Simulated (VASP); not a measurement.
Runs of VASP 6.6.1 on MgO. The structure is hexagonal, space group P6_3mc (No. 186). The conventional cell has a = 3.308 Å, b = 3.308 Å, c = 4.983 Å, α = 90.00°, β = 90.00°, γ = 120.00°. Within 2.6 Å of Mg (site symmetry 3m) lie 4 O at 1.97 to 1.99 Å. O (site symmetry 3m) has 4 Mg at 1.97 to 1.99 Å within 2.6 Å. 

```tsv
level	potentials or basis	cutoff (eV)	second run	gap on the mesh (eV)	pressure (GPa)	largest force (eV/Å)
BLYP	VASP PAW PBE potentials, release 64 (Mg, O)	520	-	3.72	4.7	0.02
LDA	VASP PAW LDA potentials, release 64 (Mg, O)	520	-	(b)	-5.4	(a)
PBEsol	VASP PAW PBE potentials, release 64 (Mg, O)	520	-	3.34	0.1	0.01
LDA	VASP PAW LDA potentials, release 64 (Mg_sv, O)	600	valence_matched	(c)	-4.0	0.03
```

Alike in all rows: task single point; no spin polarisation; cell as given; k mesh 6 × 6 × 4; smearing gaussian 0.01 eV.

**Question.** Estimate the missing entries.

**Answer.** (a) 0.05; (b) 3.36; (c) 3.37.

Caveats: the PAW data sets were made with another functional, which shifts forces and pressure a little (some runs); the cutoff is under 1.25 times the usual one of these potentials, so pressure, stress and relaxed cells hold a basis-set (Pulay) error (some runs).

The runs don't all hold the same shells in valence.

A second look at the settings:

There is a fault in the input of one of the VASP runs behind these results (MgO, LDA, 6×6×4 mesh, Mg_sv). ENCUT = 600 eV leaves little margin over the default cutoff (ENMAX) of the Mg_sv potential. An incomplete basis shows most in the stress, where it acts as a false pressure (Pulay stress), and so also in a relaxed cell. The usual choice for stresses is about 1.3 times the largest ENMAX.

The run was repeated with this line in the INCAR, all else as before:

```
ENCUT = 650
```

|  | first run | second run |
| --- | --- | --- |
| pressure (GPa) | -4.03 | -4.34 |
| gap on the k mesh (eV) | 3.37 | 3.37 |

With the change the pressure falls by 0.31 GPa. As far as this setting goes, the second run's values are the better ones. The other settings and the input cell are as before, and weren't tested.

Both runs used VASP 6.6.1, the later one in a build with local bug fixes that don't change this comparison. The second took 14 s on one core of an Intel Xeon 6975P-C, on a shared host.

Launch command of the runs: `mpirun -np 1 vasp_std > vasp.out`
